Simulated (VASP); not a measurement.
The system is PdRuS3.

```
CELL_PARAMETERS angstrom
4.40789 0.00000 0.00000
0.00000 4.40789 0.00000
0.00000 0.00000 4.40789
ATOMIC_POSITIONS crystal
Ru 0.50000 0.50000 0.50000
Pd 0.00000 0.00000 0.00000
S 0.00000 0.50000 0.50000
S 0.50000 0.00000 0.50000
S 0.50000 0.50000 0.00000
```

- Program: VASP 6.6.1
- Task: relaxation of cell and atoms
- Functional: PBE
- Potentials or basis: VASP PAW PBE potentials, release 64 (Ru_pv, Pd, S)
- Cutoff: 500 eV
- k mesh: 4 × 4 × 4
- Occupations: gaussian, width 0.1 eV
- Spin: no spin polarisation

At the start: pressure 14.7 GPa; volume 17.13 Å³/atom.

Problem. How do energy, volume and symmetry change on relaxing?

Solution. Over 3 steps the energy falls by 86.5 meV/atom and the volume is 19.26 Å³/atom (+12.5 %); space group Pm-3m (No. 221, to 0.1 Å) before and after.

The path:
```tsv
step	energy change (eV)	largest force (eV/Å)	pressure (GPa)	volume (Å³)
1	0.0000	0.0000	14.69	85.64
2	-0.1621	0.0000	-7.45	106.62
3	-0.4325	0.0000	-0.12	96.32
```

Final structure:
```cif
data_structure
_symmetry_space_group_name_H-M 'P 1'
_symmetry_Int_Tables_number 1
_cell_length_a 4.5840
_cell_length_b 4.5840
_cell_length_c 4.5840
_cell_angle_alpha 90.000
_cell_angle_beta 90.000
_cell_angle_gamma 90.000
_cell_volume 96.32
loop_
_atom_site_label
_atom_site_type_symbol
_atom_site_fract_x
_atom_site_fract_y
_atom_site_fract_z
_atom_site_occupancy
Ru1 Ru 0.50000 0.50000 0.50000 1
Pd1 Pd 0.00000 0.00000 0.00000 1
S1 S 0.00000 0.50000 0.50000 1
S2 S 0.50000 0.00000 0.50000 1
S3 S 0.50000 0.50000 0.00000 1
```

Caveat: the highest band isn't always empty, so the run may have too few bands.

Cost: the PBE cell relaxation behind this (5 atoms in its input) took 64 s on one MPI rank of Intel Xeon 8481C. Launch command: `mpirun -np 1 vasp_std > vasp.out`. The host was shared, so the time is rough.

A closer look at the VASP input:

There is a warning in the output of the VASP run above:

```
Your highest band is occupied at some k-points! Unless you are
performing a calculation for an insulator or semiconductor, without
unoccupied bands, you have included TOO FEW BANDS!! Please increase
the parameter NBANDS in file INCAR to ensure that the highest band
is unoccupied at all k-points. It is always recommended to include
a few unoccupied bands to accelerate the convergence of
molecular-dynamics runs (even for insulators or semiconductors),
since the presence of unoccupied bands improves wavefunction
prediction and helps to suppress 'band-crossings'.
```

With 25 bands the highest one wasn't always empty. A run without an empty band can't tell whether further states should be occupied, and if they should, its results are off.

So the calculation was run again with this line in the INCAR, and nothing else changed:

```
NBANDS = 35
```

The warning no longer appears.

|  | first run | second run |
| --- | --- | --- |
| relaxed volume per atom (Å³) | 19.26 | 19.26 |
| relaxed length of the first cell vector (Å) | 4.584 | 4.584 |

Here the values hardly move, which could only be known by checking.

Both runs used VASP 6.6.1, the later one in a build with local bug fixes. The second took 107 s on one core of an Intel Xeon Platinum 8259CL, on a shared host.
